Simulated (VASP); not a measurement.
# WO3 (Pm-3m) in VASP: evGW0 quasiparticle levels with PBE

Aim: the evGW0 quasiparticle levels of WO3 with PBE.

Everything below comes from runs of VASP 6.6.1. Logs are shortened: lines on timing, memory, paths and dates and some standing lists are left out, and cuts for length are marked.

## 1. The structure

It takes space group Pm-3m (No. 221, cubic). Conventional cell: a = 3.806 Å, b = 3.806 Å, c = 3.806 Å, α = 90.00°, β = 90.00°, γ = 90.00°. W (site symmetry m-3m) has 6 O at 1.90 Å as nearest neighbours. Around O (site symmetry 4/mmm) lie 2 W at 1.90 Å.

The cell comes from a database or a generator and needn't be the stable form of this composition.

## 2. EvGW0 quasiparticle levels, PBE

File POSCAR:

```
WO3
1.0
    3.8062047500      0.0000000000      0.0000000000
    0.0000000000      3.8062047500      0.0000000000
    0.0000000000      0.0000000000      3.8062047500
W O
1 3
Direct
    0.0000000000      0.0000000000      0.0000000000
    0.5000000000      0.0000000000      0.0000000000
    0.0000000000      0.5000000000      0.0000000000
    0.0000000000      0.0000000000      0.5000000000
```

File INCAR.step1:

```
  PREC = Accurate
  ENCUT = 500
  EDIFF = 1E-8
  ISMEAR = 0
  SIGMA = 0.01
  LREAL = False
  LASPH = True
  NELM = 100
  ALGO = Fast
  LWAVE = True
  LCHARG = False
  GGA = PE
```

File INCAR.step2:

```
  PREC = Accurate
  ENCUT = 500
  EDIFF = 1E-8
  ISMEAR = 0
  SIGMA = 0.01
  LREAL = False
  LASPH = True
  NELM = 1
  ALGO = Exact
  LWAVE = True
  LCHARG = False
  GGA = PE
  NBANDS = 201
  LOPTICS = True
  ISTART = 1
```

File INCAR.step3:

```
  PREC = Accurate
  ENCUT = 500
  EDIFF = 1E-8
  ISMEAR = 0
  SIGMA = 0.01
  LREAL = False
  LASPH = True
  ALGO = EVGW0
  LWAVE = False
  LCHARG = False
  GGA = PE
  NELMGW = 4
  NBANDS = 201
  ENCUTGW = 100
  NOMEGA = 48
  PRECFOCK = Fast
  ISTART = 1
  NBANDSGW = 24
```

File KPOINTS:

```
regular mesh
0
Gamma
  4 4 4
```

Potentials or basis: VASP PAW PBE potentials, release 64 (W_sv_GW, O_GW).

Started as:

```bash
$ cat potpaw_PBE.64/W_sv_GW/POTCAR potpaw_PBE.64/O_GW/POTCAR > POTCAR
$ cp INCAR.step1 INCAR
$ mpirun -np 1 vasp_std > vasp.out
$ cp INCAR.step2 INCAR
$ mpirun -np 1 vasp_std > vasp.out
$ cp INCAR.step3 INCAR
$ mpirun -np 1 vasp_std > vasp.out
```

OUTCAR:

```text
PREC = Accurate
   ENCUT = 500
   EDIFF = 1E-8
   ISMEAR = 0
   LREAL = False
   LASPH = True
   GGA = PE
   NELMGW = 4
   ENCUTGW = 100
   PRECFOCK = Fast
   ISTART = 1

 ion  position               nearest neighbor table
   1  0.000  0.000  0.000-   2 1.90   3 1.90   4 1.90   4 1.90   3 1.90   2 1.90
   2  0.500  0.000  0.000-   1 1.90   1 1.90
   3  0.000  0.500  0.000-   1 1.90   1 1.90
   4  0.000  0.000  0.500-   1 1.90   1 1.90

  LATTYP: Found a simple cubic cell.
 ALAT       =     3.8062047500

  Lattice vectors:

 A1 = (   3.8062047500,   0.0000000000,   0.0000000000)
 A2 = (   0.0000000000,   3.8062047500,   0.0000000000)
 A3 = (   0.0000000000,   0.0000000000,   3.8062047500)

Analysis of symmetry for initial positions (statically):
=====================================================================
 Subroutine PRICEL returns:
 Original cell was already a primitive cell.

 Routine SETGRP: Setting up the symmetry group for a
 simple cubic supercell.

 Subroutine GETGRP returns: Found 48 space group operations
 (whereof 48 operations were pure point group operations)
 out of a pool of 48 trial point group operations.

The static configuration has the point symmetry O_h .

Analysis of symmetry for dynamics (positions and initial velocities):
=====================================================================
 Subroutine PRICEL returns:
 Original cell was already a primitive cell.

 Routine SETGRP: Setting up the symmetry group for a
 simple cubic supercell.

 Subroutine GETGRP returns: Found 48 space group operations
 (whereof 48 operations were pure point group operations)
 out of a pool of 48 trial point group operations.

The dynamic configuration has the point symmetry O_h .

 Subroutine INISYM returns: Found 48 space group operations
 (whereof 48 operations are pure point group operations),
 and found     1 'primitive' translations

----------------------------------------------------------------------------------------

                                     Primitive cell

  volume of cell :      55.1412

  direct lattice vectors                    reciprocal lattice vectors
     3.806204750  0.000000000  0.000000000     0.262728903  0.000000000  0.000000000
     0.000000000  3.806204750  0.000000000     0.000000000  0.262728903  0.000000000
     0.000000000  0.000000000  3.806204750     0.000000000  0.000000000  0.262728903

  length of vectors
     3.806204750  3.806204750  3.806204750     0.262728903  0.262728903  0.262728903

  position of ions in fractional coordinates (direct lattice)
     0.000000000  0.000000000  0.000000000
     0.500000000  0.000000000  0.000000000
     0.000000000  0.500000000  0.000000000
     0.000000000  0.000000000  0.500000000

  ion indices of the primitive-cell ions
   primitive index   ion index
                 1           1
                 2           2
                 3           3
                 4           4

----------------------------------------------------------------------------------------

 KPOINTS: regular mesh

Automatic generation of k-mesh.
 Grid dimensions read from file:
 generate k-points for:    4    4    4

 Generating k-lattice:

  Cartesian coordinates                     Fractional coordinates (reciprocal lattice)
     0.065682226  0.000000000  0.000000000     0.250000000  0.000000000  0.000000000
     0.000000000  0.065682226  0.000000000     0.000000000  0.250000000  0.000000000
     0.000000000  0.000000000  0.065682226     0.000000000  0.000000000  0.250000000

  Length of vectors
     0.065682226  0.065682226  0.065682226

  Shift w.r.t. Gamma in fractional coordinates (k-lattice)
     0.000000000  0.000000000  0.000000000

 Subroutine IBZKPT returns following result:
 ===========================================

 Found     10 irreducible k-points:

 Following reciprocal coordinates:
            Coordinates               Weight
  0.000000  0.000000  0.000000      1.000000
  0.250000  0.000000  0.000000      6.000000
  0.500000  0.000000  0.000000      3.000000
  0.250000  0.250000  0.000000     12.000000
  0.500000  0.250000  0.000000     12.000000
  0.500000  0.500000  0.000000      3.000000
  0.250000  0.250000  0.250000      8.000000
  0.500000  0.250000  0.250000     12.000000
  0.500000  0.500000  0.250000      6.000000
  0.500000  0.500000  0.500000      1.000000
   k-points           NKPTS =     10   k-points in BZ     NKDIM =     64   number of bands    NBANDS=    201
   number of dos      NEDOS =    301   number of ions     NIONS =      4
   total plane-waves  NPLWV =  21952
   dimension x,y,z NGX =    28 NGY =   28 NGZ =   28
   dimension x,y,z NGXF=    56 NGYF=   56 NGZF=   56
   ions per type =               1   3
   NGX,Y,Z   is equivalent  to a cutoff of  12.23, 12.23, 12.23 a.u.
   NGXF,Y,Z  is equivalent  to a cutoff of  24.46, 24.46, 24.46 a.u.
 SYSTEM =  unknown system
   PREC   = accura    normal or accurate (medium, high low for compatibility)
   ISTART =      1    job   : 0-new  1-cont  2-samecut
   ICHARG =      0    charge: 1-file 2-atom 10-const
   ISPIN  =      1    spin polarized calculation?
   LNONCOLLINEAR =      F non collinear calculations
   LSORBIT =      F    spin-orbit coupling
   LASPH  =      T    aspherical Exc in radial PAW
   ENCUT  =  500.0 eV  36.75 Ry    6.06 a.u.   6.94  6.94  6.94*2*pi/ulx,y,z
   NELM   =     60;   NELMIN=  2; NELMDL=  0     # of ELM steps
   EDIFF  = 0.1E-07   stopping-criterion for ELM
   LREAL  =      F    real-space projection
   EDIFFG = 0.1E-06   stopping-criterion for IOM
   NSW    =      0    number of steps for IOM
   IBRION =     -1    ionic relax: 0-MD 1-quasi-New 2-CG
   NFREE  =      0    steps in history (QN), initial steepest desc. (CG)
   ISIF   =      0    stress and relaxation
   ISYM   =      3    0-nonsym 1-usesym 2-fastsym
   POTIM  = 0.5000    time-step for ionic-motion
   TEBEG  =    0.0;   TEEND  =   0.0 temperature during run
   PSTRESS=    0.0 pullay stress
   NELECT =      32.0000    total number of electrons
   NUPDOWN=      -1.0000    fix difference up-down
   EMIN   =  10.00;   EMAX   =-10.00  energy-range for DOS
   EFERMI =   0.00;   METHOD = LEGACY
   ISMEAR =     0;   SIGMA  =   0.01  broadening in eV -4-tet -1-fermi 0-gaus
   EFERMI_NEDOS =   21; number of points for ismear=-14 and -15
   IALGO  =     38    algorithm
   IMIX   =      4    mixing-type and parameters
     AMIX     =   0.40;   BMIX     =  1.00
     AMIX_MAG =   1.60;   BMIX_MAG =  1.00
  volume/ion in A,a.u.               =      13.79        93.03
  Fermi-wavevector in a.u.,A,eV,Ry     =   1.365524  2.580466 25.370183  1.864656
  Thomas-Fermi vector in A             =   2.491745
   LORBIT       =      0    0 simple, 1 ext, 2 COOP (PROOUT), +10 PAW based schemes
   GGA     = PE    functional components
   LHFCALC =     T    Hartree Fock is set to
   PRECFOCK=fast      Normal, Fast or Accurate (Low or Medium for compatibility)
   ENCUT4O =  -1.0   cutoff for four orbital integrals eV
   NKREDX  =     1    reduce k-point grid by
   NKREDY  =     1    reduce k-point grid by
   NKREDZ  =     1    reduce k-point grid by
   AEXX    =    1.0000 exact exchange contribution
   HFSCREEN=    0.0000 screening length (either q_TF or 0.3 A-1)
   HFSCREENC=   0.0000 screening length for correlation (either q_TF or 0.3 A-1)
   ENCUTFOCK=  -1.0 apply spherical cutoff to Coloumb kernel
   IVDW    =     0    specifies the selected vdW correction
   LEPSILON=     F    determine dielectric tensor
   LRPA    =     F    only Hartree local field effects (RPA)
   LRPAFORCE           =     F    calculate RPA forces
   ENCUTGW             = 100.0    cutoff for response function in eV
   ENCUTGWSOFT         =  80.0    soft cutoff for Coulomb kernel in GW response function in eV
   ENCUTLF             =  -1.0    cutoff for local field effects
   NELMGW              =     4    number of iterations in solving QP/BSE equation
   NELMHF              =     1    number of iterations in the inner HF iteration
   NKREDLFX            =     1    NKREDLFY  =   1   NKREDLFZ  =   1
 non-spin polarized calculation
 Gauss-broadening in eV      SIGMA  =   0.01
  energy-cutoff  :      500.00
  volume of cell :       55.14
 maximum number of plane-waves:      1420
 NGX is ok and might be reduce to    28
  NGX = 16; NGY = 16; NGZ = 16
   NGX = 13   NGY = 13   NGZ = 13
 maximum number of plane-waves:       136
 NGX is ok and might be reduce to    14

 QP shifts <psi_nk| G(iteration)W_0 |psi_nk>: iteration 1
 for sc-GW calculations column KS-energies equals QP-energies in previous step
 and V_xc(KS)=  KS-energies - (<T + V_ion + V_H > + <T+V_H+V_ion>^1  + <V_x>^1)

 k-point   1 :       0.0000    0.0000    0.0000
  band No.  KS-energies  QP-energies   sigma(KS)   V_xc(KS)     V^pw_x(r,r')   Z            occupation Imag(sigma)

      1     -72.9580     -74.5415     -25.1586     -22.5776     -38.6324       0.6135       2.0000       2.4623
      2     -37.1201     -38.8616     -23.8251     -21.3638     -31.7811       0.7075       2.0000       1.4167
      3     -37.1201     -38.8616     -23.8251     -21.3638     -31.7811       0.7075       2.0000       1.4167
      4     -37.1201     -38.8616     -23.8251     -21.3638     -31.7811       0.7075       2.0000       1.4167
      5     -16.4929     -17.8705     -21.1307     -19.0711     -30.7352       0.6689       2.0000       1.8973
      6     -15.7022     -17.0273     -22.0016     -20.0138     -31.4851       0.6666       2.0000       1.7478
[... 268 lines left out ...]
     23      15.7965      16.4459     -10.1701     -10.9634      -5.1624       0.8186       0.0000      -0.6235
     24      15.7965      16.4459     -10.1701     -10.9634      -5.1624       0.8186       0.0000      -0.6235

 QP shifts <psi_nk| G(iteration)W_0 |psi_nk>: iteration 2

 k-point   1 :       0.0000    0.0000    0.0000
  band No. old QP-enery  QP-energies   sigma(KS)   T+V_ion+V_H  V^pw_x(r,r')   Z            occupation Imag(sigma)

      1     -74.5415     -75.1727     -25.1802     -50.3804     -38.6324       0.6194       2.0000       2.4645
      2     -38.8616     -39.3164     -23.7612     -15.7564     -31.7811       0.6933       2.0000       1.4125
      3     -38.8616     -39.3164     -23.7612     -15.7564     -31.7811       0.6933       2.0000       1.4125
      4     -38.8616     -39.3164     -23.7612     -15.7564     -31.7811       0.6933       2.0000       1.4125
      5     -17.8705     -18.2803     -21.0576       2.5783     -30.7352       0.6730       2.0000       1.9903
      6     -17.0273     -17.4308     -21.9428       4.3116     -31.4851       0.6680       2.0000       1.8163
[... 268 lines left out ...]
     23      16.4459      16.5022     -10.2451      26.7599      -5.1624       0.8162       0.0000      -0.6374
     24      16.4459      16.5022     -10.2451      26.7599      -5.1624       0.8162       0.0000      -0.6374

 QP shifts <psi_nk| G(iteration)W_0 |psi_nk>: iteration 3

 k-point   1 :       0.0000    0.0000    0.0000
  band No. old QP-enery  QP-energies   sigma(KS)   T+V_ion+V_H  V^pw_x(r,r')   Z            occupation Imag(sigma)

      1     -75.1727     -75.3863     -25.1409     -50.3804     -38.6324       0.6128       2.0000       2.4848
      2     -39.3164     -39.4481     -23.7503     -15.7564     -31.7811       0.6923       2.0000       1.4086
      3     -39.3164     -39.4481     -23.7503     -15.7564     -31.7811       0.6923       2.0000       1.4086
      4     -39.3164     -39.4481     -23.7503     -15.7564     -31.7811       0.6923       2.0000       1.4086
      5     -18.2803     -18.3974     -21.0315       2.5783     -30.7352       0.6768       2.0000       2.0303
      6     -17.4308     -17.5465     -21.9154       4.3116     -31.4851       0.6686       2.0000       1.8508
[... 268 lines left out ...]
     23      16.5022      16.5073     -10.2515      26.7599      -5.1624       0.8157       0.0000      -0.6367
     24      16.5022      16.5073     -10.2515      26.7599      -5.1624       0.8157       0.0000      -0.6367

 QP shifts <psi_nk| G(iteration)W_0 |psi_nk>: iteration 4

 k-point   1 :       0.0000    0.0000    0.0000
  band No. old QP-enery  QP-energies   sigma(KS)   T+V_ion+V_H  V^pw_x(r,r')   Z            occupation Imag(sigma)

      1     -75.3863     -75.4594     -25.1243     -50.3804     -38.6324       0.6175       2.0000       2.4934
      2     -39.4481     -39.4855     -23.7455     -15.7564     -31.7811       0.6959       2.0000       1.4095
      3     -39.4481     -39.4855     -23.7455     -15.7564     -31.7811       0.6959       2.0000       1.4095
      4     -39.4481     -39.4855     -23.7455     -15.7564     -31.7811       0.6959       2.0000       1.4095
      5     -18.3974     -18.4299     -21.0237       2.5783     -30.7352       0.6771       2.0000       2.0429
      6     -17.5465     -17.5792     -21.9070       4.3116     -31.4851       0.6688       2.0000       1.8617
[... 268 lines left out ...]
     23      16.5073      16.5077     -10.2522      26.7599      -5.1624       0.8157       0.0000      -0.6365
     24      16.5073      16.5077     -10.2522      26.7599      -5.1624       0.8157       0.0000      -0.6365
```

Run time: 18 min. Hardware: 1 thread of Intel Xeon Platinum 8488C (Sapphire Rapids), shared host; peak memory 0.7 GiB.

What came out:

* Band gap on the k mesh, mean-field level: 0.59 eV, indirect (least direct gap 1.64 eV)
* Quasiparticle gap: 1.61 eV
* Least direct quasiparticle gap: 2.77 eV

Quasiparticle gap after each update of the energies (eV): 1.40, 1.57, 1.60, 1.61

Caveat: screening cutoff and mesh are small and nothing is extrapolated, so the quasiparticle values aren't converged; spin-orbit coupling is left out, which moves the levels of the heavy elements. A k mesh can miss the band edges.

A second look at the settings:

There is a warning in the output of the VASP run above:

```
Automatic setting of frequency mesh for GW failed. Frequency mesh
properly not suitable for determining QP energies. Consider
increasing number of kpoints.
```

The frequency grid, with NOMEGA = 48 and OMEGAMAX left to VASP, is too coarse for a Kohn–Sham gap of 0.59 eV. By default VASP stretches the grid to reach the deepest valence level, and W_sv_GW holds deep semicore states, so few points are left for the transitions near the gap. The warning speaks of k-points, but it appears when OMEGAMAX/NOMEGA is more than about half the Kohn–Sham gap, and a denser frequency grid ends it on the same k mesh.

The run was repeated with these lines in the INCAR, and nothing else changed:

```
NOMEGA = 112
OMEGAMAX = 30
```

The warning no longer appears. A third run, with NOMEGA = 208, tests whether that is enough.

|  | first run | second run | third run |
| --- | --- | --- | --- |
| quasiparticle gap (eV) | 1.61 | 1.16 | 1.13 |
| least direct quasiparticle gap (eV) | 2.77 | 2.30 | 2.28 |

The coarse grid made the gap 0.45 eV wider than the second run's. Refining further moves it by only 0.03 eV, so about 1.13 eV is the value to keep from these settings. The k mesh, the bands and the response cutoff are unchanged, so this says nothing about their convergence.

All runs used VASP 6.6.1, the later ones in a build with local bug fixes that don't change this comparison. The second took 35 min on one core of an Intel Xeon Platinum 8375C, on a shared host.
